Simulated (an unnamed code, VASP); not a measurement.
## Cross-check of SnSeS between VASP and the unnamed code

One calculation is typed for both programs; each brings its own data sets. How far apart do they land? The cell is taken from a series of runs on this material, whose earlier steps may have relaxed, scaled, displaced or heated it; both programs get it as it stands.

Method: plane waves, with VASP 6.6.1 beside it; PBEsol, in the unnamed code.

## 1. The structure

The cell holds 3 atoms: 1 Sn, 1 S and 1 Se. Its edges and angles: a = 3.836 Å, b = 3.753 Å, c = 30.000 Å, α = 90.0°, β = 90.0°, γ = 120.7°. Vacuum lies along c.

Coordinates:

```xyz
3
Lattice="3.8363 0.0000 0.0000 -1.9181 3.2255 0.0000 0.0000 0.0000 30.0000" Properties=species:S:1:pos:R:3
Sn    0.0000    0.0029   10.0176
S     0.0000    2.1510   11.4518
Se    1.9181    1.0716    8.4306
```

## 2. VASP: zone-centre phonons, PBEsol, pair 1

Second derivatives magnify differences that forces hide, and they need a tight electronic threshold.

Lines of VASP's logs that name or quote its potential files are left out.

Contents of INCAR:

```
SYSTEM = SnSeS
PREC = Accurate
ENCUT = 500
EDIFF = 1E-08
NELM = 120
ISMEAR = 0
SIGMA = 0.01
LREAL = .FALSE.
ALGO = Normal
GGA = PS
NBANDS = 19
LORBIT = 11
LWAVE = .FALSE.
LCHARG = .FALSE.
ISIF = 2
LDIPOL = .TRUE.
IDIPOL = 3
DIPOL = 0.5 0.5 0.332
LVHAR = .TRUE.
IBRION = 8
LASPH = .TRUE.
GGA_COMPAT = .FALSE.
EFERMI = MIDGAP
NELMDL = -8
KPAR = 2
```

Contents of POSCAR:

```
SnSeS
1.0
    3.8362681834      0.0000000000      0.0000000000
   -1.9181340917      3.2255395170      0.0000000000
    0.0000000000      0.0000000000     30.0000000000
Sn S Se
1 1 1
Direct
    0.0004514084      0.0009028167      0.3339194068
    0.3334299382      0.6668598764      0.3817262463
    0.6661186534      0.3322373068      0.2810210137
```

Contents of KPOINTS:

```
Automatic mesh
0
Gamma
9 9 1
0 0 0
```

PAW data sets: Sn_d, S and Se (PBE family, release 64).

Command:

```console
$ mpirun -np 2 vasp_std
```

Numbers of over 12 decimals in the logs are rounded to 6 here.

The log of the run:

```text
[banner, memory and clock lines left out]
running    2 mpi-ranks, on    1 nodes
 distrk:  each k-point on    1 cores,    2 groups
 distr:  one band on    1 cores,    1 groups

 POSCAR found type information on POSCAR SnS Se
 POSCAR found :  3 types and       3 ions
|                                                                             |
|               ----> ADVICE to this user running VASP <----                  |
|                                                                             |
|     You enforced a specific xc type in the INCAR file but a different       |
|     [... a line on the potential file left out ...]
|     I HOPE YOU KNOW WHAT YOU ARE DOING!                                     |
|                                                                             |

 LDA part: xc-table for (Slater+PW92), standard interpolation
 POSCAR, INCAR and KPOINTS ok, starting setup
 FFT: planning ... GRIDC
 FFT: planning ... GRID_SOFT
 FFT: planning ... GRID
 WAVECAR not read
 entering main loop
       N       E                     dE             d eps       ncg     rms          rms(c)
DAV:   1     0.178016926495E+03    0.17802E+03   -0.10256E+04  1142   0.989E+02
DAV:   2     0.938182400681E+01   -0.16864E+03   -0.16434E+03  1245   0.217E+02
DAV:   3    -0.132556453572E+02   -0.22637E+02   -0.22568E+02  1228   0.914E+01
DAV:   4    -0.139059235894E+02   -0.65028E+00   -0.64949E+00  1335   0.187E+01
DAV:   5    -0.139186192434E+02   -0.12696E-01   -0.12694E-01  1417   0.266E+00
DAV:   6    -0.139188681540E+02   -0.24891E-03   -0.24891E-03  1383   0.303E-01
DAV:   7    -0.139188732858E+02   -0.51318E-05   -0.51317E-05  1436   0.428E-02
DAV:   8    -0.139188733842E+02   -0.98393E-07   -0.98357E-07  1410   0.556E-03    0.647E+00
DAV:   9    -0.135571419000E+02    0.36173E+00   -0.80972E-01  1482   0.968E+00    0.446E+00
DAV:  10    -0.135299015646E+02    0.27240E-01   -0.34154E-01  1185   0.422E+00    0.708E-01
DAV:  11    -0.135217879113E+02    0.81137E-02   -0.55394E-02  1183   0.226E+00    0.356E-01
DAV:  12    -0.135218898740E+02   -0.10196E-03   -0.59734E-03  1106   0.460E-01    0.153E-01
DAV:  13    -0.135218858669E+02    0.40071E-05   -0.63447E-04  1325   0.224E-01    0.778E-02
DAV:  14    -0.135218905422E+02   -0.46754E-05   -0.75261E-05  1307   0.538E-02    0.376E-02
[...]
DAV:  23    -0.135220361095E+02   -0.23889E-05   -0.39947E-08  1076   0.107E-03    0.161E-04
DAV:  24    -0.135220372224E+02   -0.11129E-05   -0.16373E-08  1073   0.467E-04    0.524E-04
DAV:  25    -0.135220378563E+02   -0.63389E-06   -0.53940E-09  1006   0.425E-04    0.151E-04
DAV:  26    -0.135220383689E+02   -0.51258E-06   -0.43384E-09   948   0.207E-04    0.134E-04
DAV:  27    -0.135220386496E+02   -0.28075E-06   -0.23662E-09  1055   0.185E-04    0.115E-04
DAV:  28    -0.135220387149E+02   -0.65250E-07    0.25328E-10  1091   0.886E-05    0.373E-05
DAV:  29    -0.135220387483E+02   -0.33411E-07    0.43350E-10   974   0.473E-05    0.187E-05
DAV:  30    -0.135220387579E+02   -0.96152E-08    0.52708E-10   959   0.387E-05
   1 F= -.13522039E+02 E0= -.13522039E+02  d E =0.000000E+00
 Linear response reoptimize wavefunctions to high precision
DAV:   1    -0.135220387599E+02   -0.20109E-08    0.55753E-10  1016   0.222E-05
DAV:   2    -0.135220387599E+02    0.36380E-11    0.55706E-10   702   0.904E-06
 Linear response DOF=           9
 Linear response progress:
  Degree of freedom:   1/  9
       N       E                     dE             d eps       ncg     rms          rms(c)
RMM:   1    -0.208459290883E+00   -0.20846E+00    0.83967E-01  1845   0.136E+01
RMM:   2    -0.213848547086E+00   -0.53893E-02   -0.14503E-02  2827   0.926E-01    0.849E-02
RMM:   3    -0.213754052457E+00    0.94495E-04   -0.12567E-03  3064   0.246E-01    0.470E-02
RMM:   4    -0.213506584842E+00    0.24747E-03   -0.12858E-04  3107   0.830E-02    0.197E-02
RMM:   5    -0.213416559643E+00    0.90025E-04   -0.21266E-05  3165   0.328E-02    0.565E-03
RMM:   6    -0.213422287430E+00   -0.57278E-05   -0.24646E-06  3398   0.123E-02    0.227E-03
RMM:   7    -0.213429792325E+00   -0.75049E-05   -0.37483E-07  3365   0.487E-03    0.439E-04
[...]
RMM:   7    -0.102001399676E+00   -0.13160E-04   -0.24513E-07  3119   0.231E-03    0.300E-04
RMM:   8    -0.101999840392E+00    0.15593E-05    0.88051E-09  3352   0.681E-04    0.138E-04
RMM:   9    -0.101999354471E+00    0.48592E-06    0.87792E-08  3192   0.265E-04    0.371E-05
RMM:  10    -0.101999789288E+00   -0.43482E-06   -0.14516E-08  3417   0.949E-05    0.264E-05
RMM:  11    -0.101999856704E+00   -0.67416E-07    0.40083E-07  3348   0.359E-05    0.110E-05
RMM:  12    -0.101999845330E+00    0.11374E-07    0.54855E-08  3408   0.148E-05    0.123E-06
RMM:  13    -0.101999846994E+00   -0.16646E-08   -0.60820E-09  3114   0.621E-06    0.591E-07
 first order change of Fermi-energy  -0.61632E-04
 force on displaced ion       2 direction 1 :  -2.887  -0.004   0.000
 Linear response progress:
  Degree of freedom:   5/  9
       N       E                     dE             d eps       ncg     rms          rms(c)
RMM:   1    -0.102204851078E+00   -0.10220E+00    0.20161E-02  2200   0.188E+00
RMM:   2    -0.100850206038E+00    0.13546E-02   -0.33176E-03  1718   0.368E-01    0.124E-01
RMM:   3    -0.101149806634E+00   -0.29960E-03   -0.31025E-04  1788   0.115E-01    0.572E-02
[...]
RMM:   9    -0.130390314892E+00   -0.41318E-04   -0.11437E-06  1843   0.326E-03    0.584E-04
RMM:  10    -0.130409616710E+00   -0.19302E-04   -0.85222E-07  1774   0.234E-03    0.402E-04
RMM:  11    -0.130411763520E+00   -0.21468E-05   -0.34749E-07  2041   0.913E-04    0.207E-04
[... 3 lines left out ...]
RMM:  15    -0.130414205757E+00    0.80506E-06   -0.13646E-07  2024   0.175E-04    0.225E-05
RMM:  16    -0.130413232023E+00    0.97373E-06   -0.96730E-08  1861   0.106E-04    0.188E-05
RMM:  17    -0.130412872132E+00    0.35989E-06   -0.15079E-07  1927   0.563E-05    0.690E-06
RMM:  18    -0.130412746466E+00    0.12567E-06   -0.33936E-08  1952   0.311E-05    0.434E-06
RMM:  19    -0.130412762338E+00   -0.15872E-07    0.32925E-08  2028   0.125E-05    0.164E-06
RMM:  20    -0.130412796572E+00   -0.34234E-07    0.23901E-08  1794   0.107E-05    0.864E-07
RMM:  21    -0.130412842791E+00   -0.46219E-07   -0.15206E-09  1851   0.663E-06    0.774E-07
RMM:  22    -0.130412875613E+00   -0.32822E-07   -0.11511E-08  1718   0.436E-06    0.374E-07
RMM:  23    -0.130412950867E+00   -0.75254E-07    0.48637E-09  1771   0.496E-06    0.304E-07
RMM:  24    -0.130412961022E+00   -0.10155E-07    0.78131E-09  1375   0.332E-06    0.717E-08
 first order change of Fermi-energy  -0.83195E+00
 force on displaced ion       2 direction 3 :   0.000  -0.292 -10.293
 Linear response progress:
  Degree of freedom:   7/  9
       N       E                     dE             d eps       ncg     rms          rms(c)
RMM:   1    -0.785211710962E-01   -0.78521E-01    0.57466E-02  3604   0.140E+00
RMM:   2    -0.785445299884E-01   -0.23359E-04   -0.21896E-03  2656   0.272E-01    0.881E-02
RMM:   3    -0.787528007506E-01   -0.20827E-03   -0.28031E-04  2977   0.853E-02    0.455E-02
RMM:   4    -0.790144148550E-01   -0.26161E-03   -0.65578E-05  3078   0.487E-02    0.768E-03
RMM:   5    -0.790330933248E-01   -0.18678E-04   -0.48969E-06  3264   0.135E-02    0.366E-03
RMM:   6    -0.790231888424E-01    0.99045E-05   -0.44170E-07  3176   0.409E-03    0.104E-03
RMM:   7    -0.790278912209E-01   -0.47024E-05   -0.60217E-08  3187   0.148E-03    0.368E-04
RMM:   8    -0.790285263460E-01   -0.63513E-06    0.47862E-09  3282   0.519E-04    0.619E-05
RMM:   9    -0.790285269469E-01   -0.60086E-09    0.29463E-08  3305   0.189E-04    0.159E-05
 first order change of Fermi-energy  -0.37455E-03
 force on displaced ion       3 direction 1 :  -3.249   0.002  -0.001
 Linear response progress:
  Degree of freedom:   8/  9
       N       E                     dE             d eps       ncg     rms          rms(c)
RMM:   1    -0.784170371131E-01   -0.78417E-01    0.51457E-02  2166   0.141E+00
RMM:   2    -0.779623749300E-01    0.45466E-03   -0.23989E-03  1630   0.284E-01    0.880E-02
RMM:   3    -0.781820019136E-01   -0.21963E-03   -0.28851E-04  1813   0.878E-02    0.454E-02
RMM:   4    -0.784467461189E-01   -0.26474E-03   -0.62345E-05  1887   0.480E-02    0.763E-03
RMM:   5    -0.784682728669E-01   -0.21527E-04   -0.46135E-06  1998   0.132E-02    0.375E-03
RMM:   6    -0.784588391726E-01    0.94337E-05   -0.46777E-07  1920   0.414E-03    0.957E-04
RMM:   7    -0.784636168730E-01   -0.47777E-05   -0.84514E-08  1929   0.146E-03    0.376E-04
RMM:   8    -0.784642008739E-01   -0.58400E-06   -0.14578E-08  1963   0.479E-04    0.732E-05
RMM:   9    -0.784642780386E-01   -0.77165E-07    0.38346E-09  2034   0.172E-04    0.286E-05
RMM:  10    -0.784642016436E-01    0.76395E-07   -0.40054E-09  1994   0.742E-05    0.917E-06
RMM:  11    -0.784642147681E-01   -0.13124E-07   -0.34825E-08  2087   0.299E-05    0.746E-06
RMM:  12    -0.784642527334E-01   -0.37965E-07   -0.16417E-08  1978   0.245E-05    0.356E-06
RMM:  13    -0.784642487981E-01    0.39353E-08    0.23618E-09  1997   0.136E-05    0.210E-06
 first order change of Fermi-energy  -0.20122E+00
 force on displaced ion       3 direction 2 :   0.000  -3.476  -0.221
 Linear response progress:
  Degree of freedom:   9/  9
       N       E                     dE             d eps       ncg     rms          rms(c)
RMM:   1    -0.130309887086E+00   -0.13031E+00   -0.18034E-02  2227   0.181E+00
RMM:   2    -0.109473840439E+00    0.20836E-01   -0.10401E-02  1932   0.538E-01    0.152E-01
RMM:   3    -0.107887377961E+00    0.15865E-02   -0.24828E-03  1723   0.211E-01    0.817E-02
RMM:   4    -0.107704314626E+00    0.18306E-03   -0.27429E-04  1843   0.889E-02    0.385E-02
RMM:   5    -0.107752715822E+00   -0.48401E-04   -0.68893E-05  1974   0.387E-02    0.253E-02
RMM:   6    -0.107908826373E+00   -0.15611E-03   -0.27947E-05  1952   0.246E-02    0.518E-03
RMM:   7    -0.107969257611E+00   -0.60431E-04   -0.35658E-06  2005   0.797E-03    0.309E-03
RMM:   8    -0.108057040857E+00   -0.87783E-04   -0.22642E-06  1882   0.567E-03    0.169E-03
RMM:   9    -0.108062955815E+00   -0.59150E-05   -0.49963E-07  1873   0.235E-03    0.721E-04
RMM:  10    -0.108100632153E+00   -0.37676E-04   -0.17212E-06  1778   0.318E-03    0.383E-04
RMM:  11    -0.108103937516E+00   -0.33054E-05   -0.83557E-08  1866   0.102E-03    0.232E-04
RMM:  12    -0.108109348017E+00   -0.54105E-05   -0.11465E-07  1821   0.137E-03    0.127E-04
RMM:  13    -0.108108719260E+00    0.62876E-06   -0.58053E-07  1900   0.627E-04    0.848E-05
RMM:  14    -0.108108011288E+00    0.70797E-06   -0.41420E-07  1975   0.417E-04    0.578E-05
[...]
RMM:  18    -0.108105221301E+00    0.14950E-06    0.20837E-08  1991   0.380E-05    0.429E-06
RMM:  19    -0.108105195337E+00    0.25964E-07    0.14551E-08  1961   0.179E-05    0.152E-06
RMM:  20    -0.108105222915E+00   -0.27578E-07   -0.99280E-09  1909   0.107E-05    0.125E-06
RMM:  21    -0.108105294589E+00   -0.71674E-07    0.10128E-08  1900   0.729E-06    0.844E-07
RMM:  22    -0.108105352684E+00   -0.58095E-07    0.24202E-09  1836   0.501E-06    0.682E-07
RMM:  23    -0.108105407381E+00   -0.54697E-07    0.48679E-10  1802   0.387E-06    0.410E-07
RMM:  24    -0.108105431899E+00   -0.24518E-07    0.24514E-10  1563   0.289E-06    0.196E-07
RMM:  25    -0.108105439426E+00   -0.75262E-08    0.93655E-10  1326   0.247E-06    0.702E-08
 first order change of Fermi-energy  -0.16436E+01
 force on displaced ion       3 direction 3 :   0.000  -0.206 -10.491
 Linear response finished
```

Parts of OUTCAR (step 2):

```text
ion  position               nearest neighbor table
   1  0.000  0.001  0.334-   2 2.58   2 2.63   2 2.63   3 2.68   3 2.71   3 2.71
   2  0.333  0.667  0.382-   1 2.58   1 2.63   1 2.63
   3  0.666  0.332  0.281-   1 2.68   1 2.71   1 2.71

  LATTYP: Found a base centered orthorhombic cell.
 ALAT       =     3.8362681834
 B/A-ratio  =     1.6816027258
 C/A-ratio  =     7.8200997860

 Subroutine GETGRP returns: Found  2 space group operations
 (whereof  2 operations were pure point group operations)

The static configuration has the point symmetry C_1h.

 Found     25 irreducible k-points:

   k-points           NKPTS =     25   k-points in BZ     NKDIM =     25   number of bands    NBANDS=     19

   dimension x,y,z NGX =    28 NGY =   28 NGZ =  224
   dimension x,y,z NGXF=    56 NGYF=   56 NGZF=  448

   ENCUT  =  500.0 eV  36.75 Ry    6.06 a.u.   6.99  6.84 54.70*2*pi/ulx,y,z

   NELECT =      26.0000    total number of electrons

 k-points in reciprocal lattice and weights: Automatic mesh
   0.00000000  0.00000000  0.00000000       0.012
   0.11111111  0.00000000  0.00000000       0.049
   0.22222222 -0.00000000  0.00000000       0.049
   0.33333333  0.00000000  0.00000000       0.049
   0.44444444 -0.00000000  0.00000000       0.049
   0.00000000  0.11111111  0.00000000       0.025
   0.11111111  0.11111111  0.00000000       0.049
   0.22222222  0.11111111  0.00000000       0.049
   0.33333333  0.11111111  0.00000000       0.049
[...]
0.00000000  0.44444444  0.00000000       0.025
   0.11111111  0.44444444  0.00000000       0.025

 dipolmoment           0.000000      0.000000      0.019803 electrons x Angstroem

 average (electrostatic) potential at core
       1-110.6033       2 -94.8808       3 -61.2836

  Total       -1.3975566     -0.3711605      0.0195124      0.0000000     -0.0005074      0.0000000
  in kB       -6.0318064     -1.6019162      0.0842149      0.0000000     -0.0021899      0.0000000
  external PRESSURE =      -2.5165026 kB  Pullay stress =       0.0000000 kB

  energy-cutoff  :      500.00
  volume of cell :      371.22
      direct lattice vectors                 reciprocal lattice vectors
     3.836268183  0.000000000  0.000000000     0.260669993  0.155012827  0.000000000
    -1.918134092  3.225539517  0.000000000     0.000000000  0.310025655  0.000000000
     0.000000000  0.000000000 30.000000000     0.000000000  0.000000000  0.033333333

 POSITION                                       TOTAL-FORCE (eV/Angst)
 -----------------------------------------------------------------------------------
      0.00000      0.00291     10.01758        -0.000000      0.002218      0.012058
      0.00000      2.15098     11.45179         0.000000     -0.001437      0.006798
      1.91813      1.07164      8.43063        -0.000000     -0.000781     -0.018856
 -----------------------------------------------------------------------------------
    total drift:                               -0.000000      0.000309      0.000262

 Eigenvectors and eigenvalues of the dynamical matrix
 ----------------------------------------------------

   1 f  =    9.760274 THz    61.325608 2PiTHz  325.567684 cm-1    40.365230 meV
             X         Y         Z           dx          dy          dz
      0.000000  0.002912 10.017582    -0.000000   -0.032131   -0.439806
      0.000000  2.150983 11.451787    -0.000000    0.043268    0.875509
      1.918134  1.071645  8.430630     0.000000    0.011871    0.192376

   2 f  =    6.342612 THz    39.851807 2PiTHz  211.566765 cm-1    26.230924 meV
             X         Y         Z           dx          dy          dz
      0.000000  0.002912 10.017582    -0.000000    0.047530    0.360532
      0.000000  2.150983 11.451787    -0.000000   -0.040421    0.372553
      1.918134  1.071645  8.430630     0.000000   -0.032888   -0.852201

   3 f  =    5.634380 THz    35.401852 2PiTHz  187.942675 cm-1    23.301911 meV
             X         Y         Z           dx          dy          dz
      0.000000  0.002912 10.017582    -0.000000    0.515157   -0.034307
      0.000000  2.150983 11.451787    -0.000000   -0.847859    0.029275
      1.918134  1.071645  8.430630     0.000000   -0.093259    0.070830

   4 f  =    5.183528 THz    32.569067 2PiTHz  172.903881 cm-1    21.437339 meV
             X         Y         Z           dx          dy          dz
      0.000000  0.002912 10.017582     0.484313   -0.000000   -0.000000
      0.000000  2.150983 11.451787    -0.874161   -0.000000   -0.000000
      1.918134  1.071645  8.430630    -0.035829   -0.000000   -0.000000

   5 f  =    4.014540 THz    25.224097 2PiTHz  133.910630 cm-1    16.602795 meV
             X         Y         Z           dx          dy          dz
      0.000000  0.002912 10.017582     0.000000   -0.461692    0.006134
      0.000000  2.150983 11.451787     0.000000   -0.372190    0.001509
      1.918134  1.071645  8.430630    -0.000000    0.804355   -0.035883

   6 f  =    3.912585 THz    24.583499 2PiTHz  130.509799 cm-1    16.181145 meV
             X         Y         Z           dx          dy          dz
      0.000000  0.002912 10.017582    -0.499324   -0.000000   -0.000000
      0.000000  2.150983 11.451787    -0.309805   -0.000000   -0.000000
      1.918134  1.071645  8.430630     0.809134    0.000000   -0.000000

   7 f/i=    0.003096 THz     0.019454 2PiTHz    0.103276 cm-1     0.012805 meV
             X         Y         Z           dx          dy          dz
      0.000000  0.002912 10.017582     0.718413   -0.000000   -0.000000
      0.000000  2.150983 11.451787     0.373983   -0.000000   -0.000000
      1.918134  1.071645  8.430630     0.586532   -0.000000    0.000000

   8 f/i=    0.006952 THz     0.043679 2PiTHz    0.231886 cm-1     0.028750 meV
             X         Y         Z           dx          dy          dz
      0.000000  0.002912 10.017582     0.000000    0.719716    0.000028
      0.000000  2.150983 11.451787     0.000000    0.372874    0.000081
      1.918134  1.071645  8.430630     0.000000    0.585640   -0.000099

   9 f/i=    1.396909 THz     8.777037 2PiTHz   46.595862 cm-1     5.777148 meV
             X         Y         Z           dx          dy          dz
      0.000000  0.002912 10.017582     0.000000    0.013120   -0.821810
      0.000000  2.150983 11.451787     0.000000   -0.008260   -0.306314
      1.918134  1.071645  8.430630     0.000000   -0.010865   -0.480043

 ELASTIC MODULI CONTR FROM IONIC RELAXATION (kBar)
 Direction    XX          YY          ZZ          XY          YZ          ZX
 --------------------------------------------------------------------------------
 XX         -45.4776    -44.3798    -94.3968     -0.0000     -2.7026     -0.0000
 YY         -44.3798    -46.1964    -94.0696     -0.0000     -9.4988     -0.0000
 ZZ         -94.3968    -94.0696   -201.9665     -0.0000     -2.9792     -0.0000
 XY          -0.0000     -0.0000     -0.0000     -1.6586      0.0000     -5.7885
 YZ          -2.7026     -9.4988     -2.9792      0.0000    -53.8454      0.0000
 ZX          -0.0000     -0.0000     -0.0000     -5.7885      0.0000    -80.3927
 --------------------------------------------------------------------------------

 vacuum level on the upper side and lower side of the slab         2.219         1.930
```

The gap is read on the k-mesh alone, so it is an upper bound where the band edges lie off the mesh. Energies printed during the response cycles are not total energies of the cell. The PAW data sets were made with PBE, which is usual practice but a small mismatch for other functionals.

## Rerun: the dipole correction in a response run

The input of VASP's phonon run in step 2 combines linear response (IBRION = 8) with the dipole correction (LDIPOL). VASP doesn't warn of that, but in this version the combination can spoil the modes that move atoms along the normal. The modes show it: a free slab can be moved in any direction at no cost, so three of them must be zero, yet only two lie within 10 cm⁻¹ of zero.

The rerun leaves the dipole correction out. Changes to INCAR:

```diff
-LDIPOL = .TRUE.
-IDIPOL = 3
-DIPOL = 0.5 0.5 0.332
-LVHAR = .TRUE.
-KPAR = 2
+KPAR = 8
```

KPAR shares the k points among the ranks. The runs of the test:

| run | LDIPOL |
| --- | --- |
| first run | on |
| rerun | off |
| finite displacements | on |

The modes in cm⁻¹, with imaginary ones negative and each column sorted, so that a row need not be the same vibration throughout:

| no. | first run | rerun | finite displacements |
| --- | --- | --- | --- |
| 1 | -46.6 | -0.2 | -0.2 |
| 2 | -0.2 | -0.1 | -0.1 |
| 3 | -0.1 | -0.1 | 0.0 |
| 4 | 130.5 | 130.5 | 130.6 |
| 5 | 133.9 | 133.9 | 134.0 |
| 6 | 172.9 | 172.9 | 173.0 |
| 7 | 187.9 | 187.9 | 188.1 |
| 8 | 211.6 | 216.1 | 216.1 |
| 9 | 325.6 | 315.9 | 316.3 |

Finite displacements (IBRION = 6) are an independent check, and do work with the dipole correction. Row by row, the rerun and that check differ by at most 0.5 cm⁻¹. Differences are taken before rounding. The first run was on 2 MPI ranks of Intel Xeon Platinum 8259CL at 2.50GHz (Skylake/Cascade Lake), shared host. The new runs used another build of VASP 6.6.1, on 8 MPI ranks of AMD EPYC (Zen 3) in a virtual machine, shared host.

Row by row, the first run and the rerun differ most at no. 1 (-46.6 against -0.2 cm⁻¹) and no. 9 (325.6 against 315.9 cm⁻¹). The new values replace the first ones. The other numbers above are still those of the first settings.

(Part 1 of 3 ends here.)

[Lines on the potential files, build, host, timing and source positions are cut from VASP's logs without a mark.]

[Logs are printed without paths, hosts, clocks, repeated set-up lines and the standing remarks that a program may print on its own settings, such as how far it seeks lower states.]

[Hosts, paths, dates, database ids (printed as entryN), source tags and the programs' standing remarks are cut or masked in the printed files.]

[VASP runs that did not converge can be left out without a line of their own.]
